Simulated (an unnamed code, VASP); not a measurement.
# CaO (Lime): VASP beside the unnamed code, part 2 of 2

Aim: how closely do two programs agree when they are given the same cell, functional and k mesh?

VASP 6.6.1 and the unnamed code.

So far: The starting structure; the unnamed code: band structure, PBE; VASP: band structure, PBE.

## Step 3: VASP: band structure, PBE (continued)

Level of this step: PBE; plane waves and PAW (Ca_sv_GW, O_GW) (VASP).

Numbers of over 12 decimals in the logs are rounded to 6 here.

OUTCAR, selected parts (step 3):

```text
ion  position               nearest neighbor table
   1  0.000  0.000  0.000-   2 2.41   2 2.41   2 2.41   2 2.41   2 2.41   2 2.41
   2  0.500  0.500  0.500-   1 2.41   1 2.41   1 2.41   1 2.41   1 2.41   1 2.41

  LATTYP: Found a face centered cubic cell.
 ALAT       =     4.8130000000

 Subroutine GETGRP returns: Found 48 space group operations
 (whereof 48 operations were pure point group operations)

The static configuration has the point symmetry O_h .

 Found     16 irreducible k-points:

   k-points           NKPTS =     16   k-points in BZ     NKDIM =     16   number of bands    NBANDS=     14

   dimension x,y,z NGX =    24 NGY =   24 NGZ =   24
   dimension x,y,z NGXF=    48 NGYF=   48 NGZF=   48

   ENCUT  =  440.0 eV  32.34 Ry    5.69 a.u.   5.82  5.82  5.82*2*pi/ulx,y,z

   NELECT =      16.0000    total number of electrons

 k-points in reciprocal lattice and weights: Automatic mesh
   0.00000000  0.00000000  0.00000000       0.005
   0.16666667  0.00000000  0.00000000       0.037
   0.33333333  0.00000000  0.00000000       0.037
   0.50000000  0.00000000  0.00000000       0.019
   0.16666667  0.16666667  0.00000000       0.028
   0.33333333  0.16666667  0.00000000       0.111
   0.50000000  0.16666667  0.00000000       0.111
  -0.33333333  0.16666667  0.00000000       0.111
  -0.16666667  0.16666667  0.00000000       0.056
[...]
-0.33333333  0.33333333  0.16666667       0.111
  -0.33333333  0.50000000  0.16666667       0.056

 average (electrostatic) potential at core
       1 -92.2568       2 -68.0014

 E-fermi :   4.6634

 k-point     1 :       0.0000    0.0000    0.0000
  band No.  band energies     occupation
    ...
      4     -13.8310      2.00000
      5     -10.9239      2.00000
      6       4.5894      2.00000
      7       4.5894      2.00000
      8       4.5894      2.00000
      9       9.2866      0.00000
     10      10.8150      0.00000
     11      10.8150      0.00000
     12      10.8150      0.00000
     13      12.3083      0.00000
    ...

 k-point     2 :       0.1667    0.0000    0.0000
  band No.  band energies     occupation
    ...
      4     -13.8452      2.00000
      5     -10.5718      2.00000
      6       3.7383      2.00000
      7       4.2441      2.00000
      8       4.2441      2.00000
      9      10.3854      0.00000
     10      10.7912      0.00000
     11      11.2683      0.00000
     12      11.2683      0.00000
     13      12.9265      0.00000
    ...

 k-point     3 :       0.3333    0.0000    0.0000
  band No.  band energies     occupation
    ...
      4     -13.8720      2.00000
      5     -10.0044      2.00000
      6       2.4912      2.00000
      7       3.6603      2.00000
      8       3.6603      2.00000
      9      11.1150      0.00000
     10      12.2946      0.00000
     11      12.3104      0.00000
     12      12.3104      0.00000
     13      14.2042      0.00000
    ...

  Total       -0.3065399     -0.3065399     -0.3065399      0.0000000     -0.0000000     -0.0000000
  in kB      -17.6201689    -17.6201689    -17.6201689      0.0000000     -0.0000000     -0.0000000
  external PRESSURE =     -17.6201689 kB  Pullay stress =       0.0000000 kB

  energy-cutoff  :      440.00
  volume of cell :       27.87
      direct lattice vectors                 reciprocal lattice vectors
     0.000000000  2.406500000  2.406500000    -0.207770621  0.207770621  0.207770621
     2.406500000  0.000000000  2.406500000     0.207770621 -0.207770621  0.207770621
     2.406500000  2.406500000  0.000000000     0.207770621  0.207770621 -0.207770621

 POSITION                                       TOTAL-FORCE (eV/Angst)
 -----------------------------------------------------------------------------------
      0.00000      0.00000      0.00000         0.000000     -0.000000      0.000000
      2.40650      2.40650      2.40650         0.000000      0.000000      0.000000
 -----------------------------------------------------------------------------------
    total drift:                                0.000000     -0.000000     -0.000000

  FREE ENERGIE OF THE ION-ELECTRON SYSTEM (eV)
  ---------------------------------------------------
  free  energy   TOTEN  =       -17.7711010463 eV

  energy  without entropy=      -17.7711010463  energy(sigma->0) =      -17.77110105

 total charge
# of ion       s       p       d       tot
------------------------------------------
    1        2.217   5.928   0.331   8.475
    2        1.534   3.413   0.000   4.947
--------------------------------------------------
tot          3.750   9.341   0.331  13.422

[... 3 further parts left out ...]
```

The run ends at a pressure of -1.76 GPa.

## Step 4: Differences

Known differences besides the potentials themselves: the cutoff is 420 eV in the unnamed code and 440 eV in VASP; VASP leaves aspherical gradient terms in its spheres out (LASPH is not set), the unnamed code keeps them. Total energies have different zeros and are not compared.

Both answers:

```
                     quantity  unnamed  VASP  difference
gap over the path points (eV)   3.655  3.653      +0.002
```

Levels at points of the path, from each program's valence-band top (eV; 3 filled, then empty):

```
k (reciprocal lattice)                           unnamed                              VASP
     0.000 0.000 0.000     0.00 0.00 0.00 4.70 6.23 6.23     0.00 0.00 0.00 4.70 6.23 6.23
     0.182 0.000 0.182  -1.31 -0.21 -0.21 5.26 5.96 7.33  -1.31 -0.21 -0.21 5.26 5.96 7.33
     0.364 0.000 0.364  -1.61 -0.37 -0.37 3.99 7.57 8.65  -1.62 -0.37 -0.37 3.99 7.57 8.65
     0.500 0.000 0.500  -1.30 -0.37 -0.37 3.66 8.02 8.88  -1.31 -0.38 -0.38 3.65 8.02 8.87
     0.500 0.091 0.591  -1.28 -0.66 -0.54 4.11 8.18 8.76  -1.29 -0.66 -0.55 4.11 8.18 8.76
     0.500 0.182 0.682  -1.19 -1.13 -0.86 5.25 7.41 8.33  -1.20 -1.13 -0.86 5.25 7.41 8.33
     0.500 0.250 0.750  -1.27 -1.05 -1.05 6.31 6.31 8.36  -1.27 -1.06 -1.06 6.31 6.31 8.36
     0.455 0.295 0.750  -1.29 -1.15 -0.92 5.65 7.06 8.40  -1.29 -1.16 -0.93 5.65 7.06 8.40
     0.409 0.341 0.750  -1.32 -1.20 -0.81 5.24 7.74 8.50  -1.32 -1.21 -0.81 5.24 7.74 8.50
     0.375 0.375 0.750  -1.33 -1.21 -0.78 5.14 7.98 8.54  -1.33 -1.22 -0.78 5.14 7.97 8.53
```

Among the levels compared at these points, filled levels agree within 12 meV and empty ones within 9 meV. Not compared: the pressure (VASP's GW data sets at this cutoff don't carry it).

## Step 5: Other set-ups

Further runs change the set-up of one program: the unnamed code's method, potentials or start, or VASP's data sets, cutoff or form of LDA. The table gives the unnamed code less VASP for each quantity, since a change that brings one quantity closer may part another.

```
                                        run  gap over the path points (eV)
                                   as above                         0.0022
         unnamed's all-electron LAPW method                        -8.0e-4
   unnamed's larger PAW set (cutoff 900 eV)                        -8.0e-4
norm-conserving potentials (cutoff 1240 eV)                        -0.0028
```

Wall times of the further runs, in the table's order: the unnamed code 5.3 s, the unnamed code 2.9 s and the unnamed code 3 s, on 2 threads of Arm Neoverse N1, shared host.

## Step 6: Summary of results

```json
{
  "difference in gap over the path points (band structure, PBE)": "0.0022 eV"
}
```

In words: The difference in gap over the path points is 0.0022 eV (band structure, PBE), within the 0.08 eV picked in this series as the mark of a large difference. Band structure, PBE, the unnamed code's all-electron LAPW method: the difference in gap over the path points goes from 0.0022 to -8.0e-4 eV. Band structure, PBE, the unnamed code's larger PAW set (cutoff 900 eV): the difference in gap over the path points goes from 0.0022 to -8.0e-4 eV. Band structure, PBE, norm-conserving potentials (cutoff 1240 eV): the difference in gap over the path points goes from 0.0022 to -0.0028 eV. Such differences can come from data sets, numerical settings and the points named under the comparisons, not from the functional's error against experiment.

## Going back: too low a cutoff for the pressure

VASP's single point of CaO at PBE has ENCUT = 440 eV. The stress converges more slowly with the cutoff than energy differences do. VASP takes it at a fixed set of plane waves, and what an incomplete set leaves out, the Pulay stress, makes the pressure too low and a relaxed cell too small. VASP doesn't warn of that.

Below, "first run" is VASP's single point of CaO at PBE. The reruns raise the cutoff. Changes from the first run's INCAR to the rerun's:

```diff
-ENCUT = 440
+ENCUT = 700
```

The runs side by side:

| run | ENCUT (eV) | pressure (GPa) | gap (eV) |
| --- | --- | --- | --- |
| first run | 440 | -1.76 | 3.653 |
| the same again | 440 | -1.76 | 3.653 |
| test | 570 | 0.80 | 3.661 |
| rerun | 700 | 0.78 | 3.660 |

The last two rows agree within 0.002 eV and 0.03 GPa, so the tabulated values have converged to about that. The first run was on 8 MPI ranks of AMD EPYC 7R43 (Zen 3), shared host. The later ones used another build of VASP 6.6.1, on AMD EPYC (Zen 3 and Zen 4) in virtual machines on shared hosts, so their times compare only roughly.

The pressure goes from -1.76 to 0.78 GPa. This run's gap moves by 6.4 meV. The new pressure replaces the first one wherever that is printed or used.

[Lines on the potential files, build, host, timing and source positions are cut from VASP's logs without a mark.]

[Logs are printed without paths, hosts, clocks, repeated set-up lines and the standing remarks that a program may print on its own settings, such as how far it seeks lower states.]

[Hosts, paths, dates, database ids (printed as entryN), source tags and the programs' standing remarks are cut or masked in the printed files.]
